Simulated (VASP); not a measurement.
# CrTeS in VASP: further runs

Aim: see how the results for CrTeS move with the level of theory and the settings. Levels: r2SCAN, PBE. Tasks: single point, relaxation of cell and atoms.

Everything below comes from runs of VASP 6.6.1. Logs are shortened: lines on timing, memory, paths and dates and some standing lists are left out, and cuts for length are marked.

## 1. The cell of the first run

The cell holds a slab with vacuum, 3 atoms: a = 3.272 Å, b = 3.272 Å, c = 30.550 Å, α = 90.00°, β = 90.00°, γ = 120.00°.

## 2. Single point, r2SCAN

POSCAR

```
CrTeS
1.0
    3.2723003767      0.0000000000      0.0000000000
   -1.6361501883      2.8338952550      0.0000000000
    0.0000000000      0.0000000000     30.5502276784
Cr S Te
1 1 1
Direct
    0.3333333333      0.6666666667      0.2994642377
    0.6666666667      0.3333333333      0.3435830407
    0.6666666667      0.3333333333      0.2407431891
```

INCAR.step1

```
SYSTEM = CrTeS
ALGO = Normal
DIPOL = 0.5 0.5 0.295
EDIFF = 1E-4
ENCUT = 520
GGA = PE
IDIPOL = 3
ISMEAR = -1
LASPH = .TRUE.
LCHARG = .FALSE.
LDIPOL = .TRUE.
LREAL = .FALSE.
LWAVE = .TRUE.
NBANDS = 19
NELM = 80
PREC = Accurate
SIGMA = 0.02
```

INCAR.step2

```
SYSTEM = CrTeS
ALGO = Normal
DIPOL = 0.5 0.5 0.295
EDIFF = 1E-6
ENCUT = 520
IDIPOL = 3
ISIF = 2
ISMEAR = -1
ISTART = 1
LASPH = .TRUE.
LCHARG = .FALSE.
LDIPOL = .TRUE.
LMIXTAU = .TRUE.
LREAL = .FALSE.
LWAVE = .FALSE.
METAGGA = R2SCAN
NBANDS = 19
NELM = 80
PREC = Accurate
SIGMA = 0.02
```

KPOINTS

```
k-points
0
G
  12 12 1
  0 0 0
```

Potentials or basis: VASP PAW PBE potentials, release 64 (Cr_pv, S, Te).

Launch:

```
> cat potpaw_PBE.64/Cr_pv/POTCAR potpaw_PBE.64/S/POTCAR potpaw_PBE.64/Te/POTCAR > POTCAR
> cp INCAR.step1 INCAR
> mpirun -np 1 vasp_std > vasp.out
> cp INCAR.step2 INCAR
> mpirun -np 1 vasp_std > vasp.out
```

OUTCAR:

```text
SYSTEM = CrTeS
   EDIFF = 1E-6
   ENCUT = 520
   ISIF = 2
   ISMEAR = -1
   ISTART = 1
   LASPH = .TRUE.
   LREAL = .FALSE.
   METAGGA = R2SCAN
   NELM = 80
   PREC = Accurate

 ion  position               nearest neighbor table
   1  0.333  0.667  0.299-   2 2.32   2 2.32   2 2.32   3 2.61   3 2.61   3 2.61
   2  0.667  0.333  0.344-   1 2.32   1 2.32   1 2.32   3 3.14
   3  0.667  0.333  0.241-   1 2.61   1 2.61   1 2.61   2 3.14

  LATTYP: Found a hexagonal cell.
 ALAT       =     3.2723003767
 C/A-ratio  =     9.3360095839

  Lattice vectors:

 A1 = (   3.2723003767,   0.0000000000,   0.0000000000)
 A2 = (  -1.6361501883,   2.8338952550,   0.0000000000)
 A3 = (   0.0000000000,   0.0000000000,  30.5502276784)

Analysis of symmetry for initial positions (statically):
=====================================================================
 Subroutine PRICEL returns:
 Original cell was already a primitive cell.

 Routine SETGRP: Setting up the symmetry group for a
 hexagonal supercell.

 Subroutine GETGRP returns: Found  6 space group operations
 (whereof  6 operations were pure point group operations)
 out of a pool of 24 trial point group operations.

The static configuration has the point symmetry C_3v.

Analysis of symmetry for dynamics (positions and initial velocities):
=====================================================================
 Subroutine PRICEL returns:
 Original cell was already a primitive cell.

 Routine SETGRP: Setting up the symmetry group for a
 hexagonal supercell.

 Subroutine GETGRP returns: Found  6 space group operations
 (whereof  6 operations were pure point group operations)
 out of a pool of 24 trial point group operations.

The dynamic configuration has the point symmetry C_3v.

 Subroutine INISYM returns: Found  6 space group operations
 (whereof  6 operations are pure point group operations),
 and found     1 'primitive' translations

----------------------------------------------------------------------------------------

                                     Primitive cell

  volume of cell :     283.3032

  direct lattice vectors                    reciprocal lattice vectors
     3.272300377  0.000000000  0.000000000     0.305595418  0.176435597  0.000000000
    -1.636150188  2.833895255  0.000000000     0.000000000  0.352871193  0.000000000
     0.000000000  0.000000000 30.550227678     0.000000000  0.000000000  0.032732980

  length of vectors
     3.272300377  3.272300377 30.550227678     0.352871193  0.352871193  0.032732980

  position of ions in fractional coordinates (direct lattice)
     0.333333333  0.666666667  0.299464238
     0.666666667  0.333333333  0.343583041
     0.666666667  0.333333333  0.240743189

  ion indices of the primitive-cell ions
   primitive index   ion index
                 1           1
                 2           2
                 3           3

----------------------------------------------------------------------------------------

 KPOINTS: k-points

Automatic generation of k-mesh.
 Grid dimensions read from file:
 generate k-points for:   12   12    1

 Generating k-lattice:

  Cartesian coordinates                     Fractional coordinates (reciprocal lattice)
     0.025466285  0.014702966  0.000000000     0.083333333  0.000000000  0.000000000
     0.000000000  0.029405933  0.000000000     0.000000000  0.083333333  0.000000000
     0.000000000  0.000000000  0.032732980     0.000000000  0.000000000  1.000000000

  Length of vectors
     0.029405933  0.029405933  0.032732980

  Shift w.r.t. Gamma in fractional coordinates (k-lattice)
     0.000000000  0.000000000  0.000000000

 Subroutine IBZKPT returns following result:
 ===========================================

 Found     19 irreducible k-points:

 Following reciprocal coordinates:
            Coordinates               Weight
  0.000000  0.000000  0.000000      1.000000
  0.083333  0.000000  0.000000      6.000000
  0.166667 -0.000000  0.000000      6.000000
  0.250000 -0.000000  0.000000      6.000000
  0.333333 -0.000000  0.000000      6.000000
  0.416667 -0.000000  0.000000      6.000000
[... 11 lines left out ...]
  0.333333  0.250000  0.000000     12.000000
  0.333333  0.333333  0.000000      2.000000
   k-points           NKPTS =     19   k-points in BZ     NKDIM =     19   number of bands    NBANDS=     19
   number of dos      NEDOS =    301   number of ions     NIONS =      3
   total plane-waves  NPLWV = 138240
   dimension x,y,z NGX =    24 NGY =   24 NGZ =  240
   dimension x,y,z NGXF=    48 NGYF=   48 NGZF=  480
   ions per type =               1   1   1
   NGX,Y,Z   is equivalent  to a cutoff of  12.19, 12.19, 13.06 a.u.
   NGXF,Y,Z  is equivalent  to a cutoff of  24.39, 24.39, 26.12 a.u.
 SYSTEM =  CrTeS
   PREC   = accura    normal or accurate (medium, high low for compatibility)
   ISTART =      1    job   : 0-new  1-cont  2-samecut
   ICHARG =      0    charge: 1-file 2-atom 10-const
   ISPIN  =      1    spin polarized calculation?
   LNONCOLLINEAR =      F non collinear calculations
   LSORBIT =      F    spin-orbit coupling
   LASPH  =      T    aspherical Exc in radial PAW
   ENCUT  =  520.0 eV  38.22 Ry    6.18 a.u.   6.08  6.08 56.80*2*pi/ulx,y,z
   NELM   =     80;   NELMIN=  2; NELMDL=  0     # of ELM steps
   EDIFF  = 0.1E-05   stopping-criterion for ELM
   LREAL  =      F    real-space projection
[... 7 lines left out ...]
   TEBEG  =    0.0;   TEEND  =   0.0 temperature during run
   PSTRESS=    0.0 pullay stress
   NELECT =      24.0000    total number of electrons
   NUPDOWN=      -1.0000    fix difference up-down
   EMIN   =  10.00;   EMAX   =-10.00  energy-range for DOS
   EFERMI =   0.00;   METHOD = LEGACY
   ISMEAR =    -1;   SIGMA  =   0.02  broadening in eV -4-tet -1-fermi 0-gaus
   EFERMI_NEDOS =   21; number of points for ismear=-14 and -15
   IALGO  =     38    algorithm
   IMIX   =      4    mixing-type and parameters
     AMIX     =   0.40;   BMIX     =  1.00
     AMIX_MAG =   1.60;   BMIX_MAG =  1.00
  volume/ion in A,a.u.               =      94.43       637.27
  Fermi-wavevector in a.u.,A,eV,Ry     =   0.718999  1.358711  7.033656  0.516959
  Thomas-Fermi vector in A             =   1.808081
   LORBIT       =      0    0 simple, 1 ext, 2 COOP (PROOUT), +10 PAW based schemes
   METAGGA = R2SCAN    functional components
   LHFCALC =     F    Hartree Fock is set to
   AEXX    =    0.0000 exact exchange contribution
   IVDW    =     0    specifies the selected vdW correction
   LEPSILON=     F    determine dielectric tensor
   LRPA    =     F    only Hartree local field effects (RPA)
 non-spin polarized calculation
  energy-cutoff  :      520.00
  volume of cell :      283.30
 maximum number of plane-waves:      7710
   NGX = 13   NGY = 13   NGZ =113

 number of electron      23.9999997 magnetization

 dipolmoment           0.000000      0.000000      0.084106 electrons x Angstroem

 Free energy of the ion-electron system (eV)
  ---------------------------------------------------
  ext. energy  EPLUGINS =         0.00000000
  ---------------------------------------------------
  free energy    TOTEN  =       -49.13212320 eV

  energy without entropy =      -49.13210398  energy(sigma->0) =      -49.13211359

 E-fermi :  -2.3182     XC(G=0):  -2.5876

 val. band max:       -2.4391029140   @ k =   0.0000   0.0000   0.0000
 cond. band min:      -2.1959382188   @ k =   0.3333   0.3333   0.0000
 fundamental gap:      0.2431646951
 Fermi energy:        -2.3182030806

 k-point     1 :       0.0000    0.0000    0.0000
  band No.  band energies     occupation
      1     -47.4117      2.00000
      2     -47.3595      2.00000
      3     -47.3594      2.00000
      4     -17.4713      2.00000
      5     -16.1926      2.00000
      6      -8.4873      2.00000
[... 11 lines left out ...]
     18       1.5051      0.00000
     19       2.1497      0.00000

 k-point     2 :       0.0833    0.0000    0.0000
  band No.  band energies     occupation
      1     -47.4108      2.00000
      2     -47.3637      2.00000
      3     -47.3604      2.00000
      4     -17.3629      2.00000
      5     -16.1064      2.00000
      6      -8.3833      2.00000
[... 11 lines left out ...]
     18       1.6375      0.00000
     19       2.2802      0.00000

 k-point     3 :       0.1667   -0.0000    0.0000
  band No.  band energies     occupation
      1     -47.4086      2.00000
      2     -47.3755      2.00000
      3     -47.3632      2.00000
      4     -17.0524      2.00000
      5     -15.8491      2.00000
      6      -8.0896      2.00000
[... 11 lines left out ...]
     18       2.0209      0.00000
     19       2.6685      0.00000

 k-point     4 :       0.2500   -0.0000    0.0000
  band No.  band energies     occupation
      1     -47.4055      2.00000
      2     -47.3915      2.00000
      3     -47.3671      2.00000
      4     -16.5925      2.00000
      5     -15.4225      2.00000
      6      -7.6877      2.00000
[... 11 lines left out ...]
     18       2.6447      0.00000
     19       3.3111      0.00000

 k-point     5 :       0.3333   -0.0000    0.0000
  band No.  band energies     occupation
      1     -47.4075      2.00000
      2     -47.4025      2.00000
      3     -47.3709      2.00000
      4     -16.0935      2.00000
      5     -14.8345      2.00000
      6      -7.8620      2.00000
[... 11 lines left out ...]
     18       3.2476      0.00000
     19       3.6476      0.00000
[... 224 lines left out ...]
      2     -47.3987      2.00000
      3     -47.3845      2.00000
      4     -15.4647      2.00000
      5     -13.6410      2.00000
      6      -9.0893      2.00000
[... 11 lines left out ...]
     18       2.0863      0.00000
     19       4.9505      0.00000

 k-point    17 :       0.2500    0.2500    0.0000
  band No.  band energies     occupation
      1     -47.4118      2.00000
      2     -47.3994      2.00000
      3     -47.3864      2.00000
      4     -15.5968      2.00000
      5     -13.9847      2.00000
      6      -8.2128      2.00000
[... 11 lines left out ...]
     18       2.9374      0.00000
     19       4.4370      0.00000

 k-point    18 :       0.3333    0.2500    0.0000
  band No.  band energies     occupation
      1     -47.4127      2.00000
      2     -47.3983      2.00000
      3     -47.3927      2.00000
      4     -15.4090      2.00000
      5     -13.5233      2.00000
      6      -8.5510      2.00000
[... 11 lines left out ...]
     18       2.4302      0.00000
     19       3.8343      0.00000

 k-point    19 :       0.3333    0.3333    0.0000
  band No.  band energies     occupation
      1     -47.4084      2.00000
      2     -47.3996      2.00000
      3     -47.3979      2.00000
      4     -15.3442      2.00000
      5     -13.3480      2.00000
      6      -8.0393      2.00000
[... 11 lines left out ...]
     18       2.7198      0.00000
     19       2.9644      0.00000

------------------------ aborting loop because EDIFF is reached ----------------------------------------

 vacuum level on the upper side and lower side of the slab       (xc-potential included)         0.807        -0.808

  FORCE on cell =-STRESS in cart. coord.  units (eV):
  Direction    XX          YY          ZZ          XY          YZ          ZX
  --------------------------------------------------------------------------------------
  -------------------------------------------------------------------------------------
  Total       -0.0088118     -0.0088118     -0.0378904     -0.0000000      0.0000000     -0.0000000
  in kB       -0.0498341     -0.0498341     -0.2142833     -0.0000000      0.0000000     -0.0000000
  external PRESSURE =      -0.1046505 kB  Pullay stress =       0.0000000 kB

 VOLUME and BASIS-vectors are now :
 -----------------------------------------------------------------------------
  energy-cutoff  :      520.00
  volume of cell :      283.30
      direct lattice vectors                 reciprocal lattice vectors
     3.272300377  0.000000000  0.000000000     0.305595418  0.176435597  0.000000000
    -1.636150188  2.833895255  0.000000000     0.000000000  0.352871193  0.000000000
     0.000000000  0.000000000 30.550227678     0.000000000  0.000000000  0.032732980

 POSITION                                       TOTAL-FORCE (eV/Angst)
 -----------------------------------------------------------------------------------
     -0.00000      1.88926      9.14870         0.000000     -0.000000      0.020690
      1.63615      0.94463     10.49654        -0.000000      0.000000     -0.020463
      1.63615      0.94463      7.35476        -0.000000      0.000000     -0.000227
 -----------------------------------------------------------------------------------
    total drift:                                0.000004     -0.000003     -0.003560

  FREE ENERGIE OF THE ION-ELECTRON SYSTEM (eV)
  ---------------------------------------------------
  free  energy   TOTEN  =       -49.1321232046 eV

  energy  without entropy=      -49.1321039772  energy(sigma->0) =      -49.13211359

 vacuum level on the upper side and lower side of the slab         3.457         1.815
```

Run time: 5 min. Hardware: 1 thread of Intel Xeon 6975P-C (Granite Rapids), shared host; peak memory 0.46 GiB.

Results:

```yaml
Free_energy: -49.1321 eV
Largest_force: 0.021 eV/Å
Band_gap_on_the_k_mesh: 0.24 eV (least direct gap 0.75 eV)
```

Forces in eV/Å, atoms in the order of the input:
```
Cr   0.000  0.000  0.021
S    0.000  0.000 -0.020
Te   0.000  0.000  0.000
```

Caveat: the PAW data sets were made with another functional, which shifts forces and pressure a little; spin-orbit coupling is left out, which moves the levels of the heavy elements. Spin polarisation is off, so any magnetic state and its effect on volume and gap are missing.

## 3. Single point, r2SCAN

POSCAR is that of step 2.

INCAR.step1

```
PREC = Accurate ; ENCUT = 520
ISMEAR = 0 ; SIGMA = 0.01
LREAL = False ; LASPH = True
NELM = 80 ; LDIPOL = True
IDIPOL = 3 ; DIPOL = 0.5 0.5 0.295
NBANDS = 19 ; GGA = PE
ALGO = Normal ; EDIFF = 1E-4
LWAVE = True ; LCHARG = False
```

INCAR.step2

```
PREC = Accurate ; ENCUT = 520
EDIFF = 1E-7 ; ISMEAR = 0
SIGMA = 0.01 ; LREAL = False
LASPH = True ; NELM = 80
ALGO = Normal ; ISIF = 2
LWAVE = False ; LCHARG = False
LDIPOL = True ; IDIPOL = 3
DIPOL = 0.5 0.5 0.295 ; METAGGA = R2SCAN
LMIXTAU = True ; NBANDS = 19
ISTART = 1
```

KPOINTS

```
regular mesh
0
Gamma
  12 12 1
```

Potentials or basis: VASP PAW PBE potentials, release 64 (Cr_pv, S, Te).

Launch:

```
> cat potpaw_PBE.64/Cr_pv/POTCAR potpaw_PBE.64/S/POTCAR potpaw_PBE.64/Te/POTCAR > POTCAR
> cp INCAR.step1 INCAR
> mpirun -np 1 vasp_std > vasp.out
> cp INCAR.step2 INCAR
> mpirun -np 1 vasp_std > vasp.out
```

It took 5.6 min on 1 thread of Intel Xeon 6975P-C (Granite Rapids), shared host; peak memory 0.46 GiB.

Results (log left out):

| Quantity | Value |
| --- | --- |
| Free energy | -49.1321 eV |
| Largest force | 0.021 eV/Å |
| Band gap on the k mesh | 0.24 eV (least direct gap 0.75 eV) |

Forces in eV/Å, atoms in the order of the input:
```
Cr   0.000  0.000  0.021
S    0.000  0.000 -0.020
Te   0.000  0.000  0.000
```

Levels at points of the mesh, in eV from the valence-band top:
```tsv
k point	band 10	band 11	band 12	band 13	band 14	band 15
(0.00, 0.00, 0.00)	-1.10	-1.10	0.00	2.24	2.24	3.20
(0.50, 0.00, 0.00)	-2.05	-1.12	-0.84	0.60	0.72	2.31
```

Caveat: the PAW data sets were made with another functional, which shifts forces and pressure a little; spin-orbit coupling is left out, which moves the levels of the heavy elements. Spin polarisation is off, so any magnetic state and its effect on volume and gap are missing.

## 4. Relaxation of cell and atoms, PBE

This run uses another cell than the first one.

INCAR

```
SYSTEM = CrTeS
PREC = Accurate
ENCUT = 600
EDIFF = 1E-6
ISMEAR = -1
SIGMA = 0.02
LREAL = .FALSE.
LASPH = .TRUE.
NELM = 80
ALGO = Normal
ISIF = 3
LWAVE = .FALSE.
LCHARG = .FALSE.
LDIPOL = .TRUE.
IDIPOL = 3
DIPOL = 0.5 0.5 0.500
GGA = PE
IBRION = 2
NSW = 80
EDIFFG = -0.005
```

KPOINTS

```
Automatic mesh
0
G
  12 12 1
  0 0 0
```

POSCAR

```
CrTeS
1.0
    3.4567698200      0.0000000000      0.0000000000
   -1.7283849100      2.9936504792      0.0000000000
    0.0000000000      0.0000000000     18.0000000000
Cr S Te
1 1 1
Direct
    0.3333333333      0.6666666667      0.5000000000
    0.6666666667      0.3333333333      0.5937531622
    0.6666666667      0.3333333333      0.4062468378
```

Launch:

```
> cat potpaw_PBE.64/Cr_pv/POTCAR potpaw_PBE.64/S/POTCAR potpaw_PBE.64/Te/POTCAR > POTCAR
> mpirun -np 1 vasp_std > vasp.out
```

Wall time 9.5 min (1 thread of Intel Xeon 6975P-C (Granite Rapids), shared host); peak memory 0.41 GiB.

Results (log left out):

| Quantity | Value |
| --- | --- |
| Free energy | -17.6944 eV |
| Relaxed cell | a = 3.272 Å, b = 3.272 Å, c = 17.257 Å, α = 90.00°, β = 90.00°, γ = 120.00° |
| Space group after relaxing (to 0.1 Å) | P3m1 (No. 156) |
| Energy gained by relaxing | 281.0 meV/atom |
| Ionic steps | 27 |
| Band gap on the k mesh | 0.26 eV (least direct gap 0.74 eV) |

Step by step:
| step | energy change (eV) | largest force (eV/Å) | pressure (GPa) | volume (Å³) |
| --- | --- | --- | --- | --- |
| 1 | 0.0000 | 3.0696 | -3.65 | 186.27 |
| 2 | -0.6562 | 1.8925 | 3.68 | 150.69 |
| 3 | -0.7624 | 1.5095 | 0.88 | 158.91 |
| 4 | -0.8112 | 0.9573 | -0.24 | 161.50 |
| 5 | -0.8384 | 0.2710 | 0.07 | 160.48 |
| 6 | -0.8384 | 0.2634 | 0.08 | 160.45 |
| 7 | -0.8419 | 0.1006 | -0.24 | 160.96 |
| 8 | -0.8421 | 0.0316 | -0.18 | 160.87 |
| 9 | -0.8428 | 0.0300 | 0.04 | 159.79 |
| 10 | -0.8428 | 0.0290 | 0.04 | 159.96 |
| 11 | -0.8428 | 0.0292 | 0.00 | 160.05 |
| 12 | -0.8428 | 0.0294 | -0.01 | 160.02 |
| 13 | -0.8428 | 0.0294 | -0.01 | 159.99 |
| 14 | -0.8429 | 0.0060 | -0.01 | 159.98 |
| 15 | -0.8429 | 0.0084 | 0.00 | 159.98 |
| 16 | -0.8429 | 0.0062 | 0.02 | 159.98 |
| 17 | -0.8428 | 0.0119 | -0.02 | 160.09 |
| 18 | -0.8429 | 0.0052 | -0.03 | 160.03 |
| 19 | -0.8429 | 0.0053 | -0.04 | 160.00 |
| 20 | -0.8429 | 0.0063 | -0.02 | 159.99 |
| 21 | -0.8429 | 0.0064 | -0.01 | 159.99 |
| 22 | -0.8429 | 0.0060 | 0.03 | 159.99 |
| 23 | -0.8429 | 0.0071 | -0.03 | 159.99 |
| 24 | -0.8429 | 0.0065 | 0.01 | 159.99 |
| 25 | -0.8429 | 0.0068 | -0.01 | 159.99 |
| 26 | -0.8429 | 0.0067 | 0.00 | 159.99 |
| 27 | -0.8429 | 0.0012 | 0.00 | 159.98 |

Final structure:
```
Cr S Te
1.0
     3.27181    0.00000    0.00000
    -1.63591    2.83347    0.00000
     0.00000    0.00000   17.25719
Cr S Te
1 1 1
Direct
  0.33333 0.66667 0.50889
  0.66667 0.33333 0.58756
  0.66667 0.33333 0.40356
```

Levels at points of the mesh, in eV from the valence-band top:
```
           k point  band 9  band 10  band 11  band 12  band 13  band 14  band 15  band 16
(0.00, 0.00, 0.00)   -2.41    -0.96    -0.96     0.00     2.16     2.16     3.48     3.48
(0.50, 0.00, 0.00)   -2.72    -1.92    -0.90    -0.80     0.60     0.70     2.18     2.70
```

Caveat: spin-orbit coupling is left out, which moves the levels of the heavy elements. Spin polarisation is off, so any magnetic state and its effect on volume and gap are missing.

## 5. Summary

| task | level | cell | cutoff (eV) | smearing | gap on the mesh (eV) | largest force (eV/Å) |
| --- | --- | --- | --- | --- | --- | --- |
| single point | r2SCAN | a = 3.272, b = 3.272, c = 30.550 Å, angles 90.0, 90.0, 120.0°, 3 atoms, atomic positions A | 520 | fermi-dirac 0.02 eV | 0.24 | 0.02 |
| single point | r2SCAN | a = 3.272, b = 3.272, c = 30.550 Å, angles 90.0, 90.0, 120.0°, 3 atoms, atomic positions A | 520 | gaussian 0.01 eV | 0.24 | 0.02 |
| relaxation of cell and atoms | PBE | relaxed from a = 3.457, b = 3.457, c = 18.000 Å, angles 90.0, 90.0, 120.0°, 3 atoms, atomic positions B | 600 | fermi-dirac 0.02 eV | 0.26 | - |

Alike in all rows: potentials or basis VASP PAW PBE potentials, release 64 (Cr_pv, S, Te); no spin polarisation; k mesh 12 × 12 × 1.

Caveats: spin-orbit coupling is left out, which moves the levels of the heavy elements; the PAW data sets were made with another functional, which shifts forces and pressure a little (at least some runs).

Absolute energies hang on the potentials; compare differences alone.

Checking the settings:

A setting needs another look in one of the VASP runs behind these results (CrTeS, PBE, 12×12×1 mesh). ISIF = 3 relaxes the whole cell, including the vector across the vacuum. That length has no physical value to relax to, so the relaxed volume means nothing, and if the vacuum shrinks the periodic images begin to interact. Only the in-plane vectors should relax.

The run was repeated with this line in the INCAR, and nothing else changed:

```
LATTICE_CONSTRAINTS = .TRUE. .TRUE. .FALSE.
```

|  | first run | second run |
| --- | --- | --- |
| length of the vector across the vacuum (Å) | 17.257 | 18.000 |
| relaxed length of the first cell vector (Å) | 3.272 | 3.271 |
| relaxed length of the second cell vector (Å) | 3.272 | 3.271 |
| gap on the k mesh (eV) | 0.26 | 0.26 |

The first run's third vector and volume are artefacts of the relaxation. The in-plane vectors agree to 0.002 Å, so those stand.

Both runs used VASP 6.6.1, the later one in a build with local bug fixes that don't change this comparison. The second took 6.6 min on one core of an Intel Xeon 6975P-C, on a shared host.
